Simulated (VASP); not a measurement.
Here is a VASP 6.6.1 calculation.

INCAR

```
SYSTEM = CsMgBiO3
PREC = Accurate
ENCUT = 520
EDIFF = 1E-6
ISMEAR = 0
SIGMA = 0.01
LREAL = .FALSE.
LASPH = .TRUE.
NELM = 120
ALGO = Normal
ISIF = 2
LWAVE = .FALSE.
LCHARG = .TRUE.
GGA = PE
LELF = .TRUE.
LVHAR = .TRUE.
NBANDS = 35
GGA_COMPAT = .FALSE.
```

File KPOINTS:

```
regular mesh
0
G
  2 2 2
  0 0 0
```

The input POSCAR:

```
CsMgBiO3
1.0
    3.2305168900      1.8651397900      3.7970092100
   -3.2305168900      1.8651397900      3.7970092100
    0.0000000000     -3.7302795900      3.7970092100
Cs Mg Bi O
1 1 1 3
Direct
    0.9164131885      0.9211604164      0.9169309069
    0.3016526637      0.2999869860      0.3036681360
    0.5657468515      0.5643613147      0.5652988354
    0.4988205389      0.9785728674      0.4801975789
    0.4846052627      0.4895478154      0.9849617379
    0.9837737650      0.4802726055      0.5005319561
```

Potentials or basis: VASP PAW PBE potentials, release 64 (Cs_sv, Mg_sv, Bi_d, O).

The run is started by

```bash
$ cat potpaw_PBE.64/Cs_sv/POTCAR potpaw_PBE.64/Mg_sv/POTCAR potpaw_PBE.64/Bi_d/POTCAR potpaw_PBE.64/O/POTCAR > POTCAR
$ mpirun -np 1 vasp_std > vasp.out
```

(1) Predict the band gap on the k mesh.

(2) Estimate the largest force.

Results:

(1) 2.52 eV, direct.

(2) 0.634 eV/Å.

Caveat: the k points lie up to 0.63 Å⁻¹ apart; spin-orbit coupling is left out, which moves the levels of the heavy elements.

Refining the calculation:

There is a fault in the input of the VASP run above. ENCUT = 520 eV leaves little margin over the default cutoff (ENMAX) of the Mg_sv potential. An incomplete basis shows most in the stress, where it acts as a false pressure (Pulay stress), and so also in a relaxed cell. The usual choice for stresses is about 1.3 times the largest ENMAX.

So the calculation was run again with this line in the INCAR, all else as before:

```
ENCUT = 650
```

|  | first run | second run |
| --- | --- | --- |
| pressure (GPa) | 0.53 | 0.68 |
| gap on the k mesh (eV) | 2.52 | 2.52 |
| largest force on an atom (eV/Å) | 0.634 | 0.637 |

Here the changes are small in absolute terms, which could only be known by checking.

Both runs used VASP 6.6.1, the later one in a build with local bug fixes that don't change this comparison. The second took 59 s on one core of an Intel Xeon 6975P-C, on a shared host.
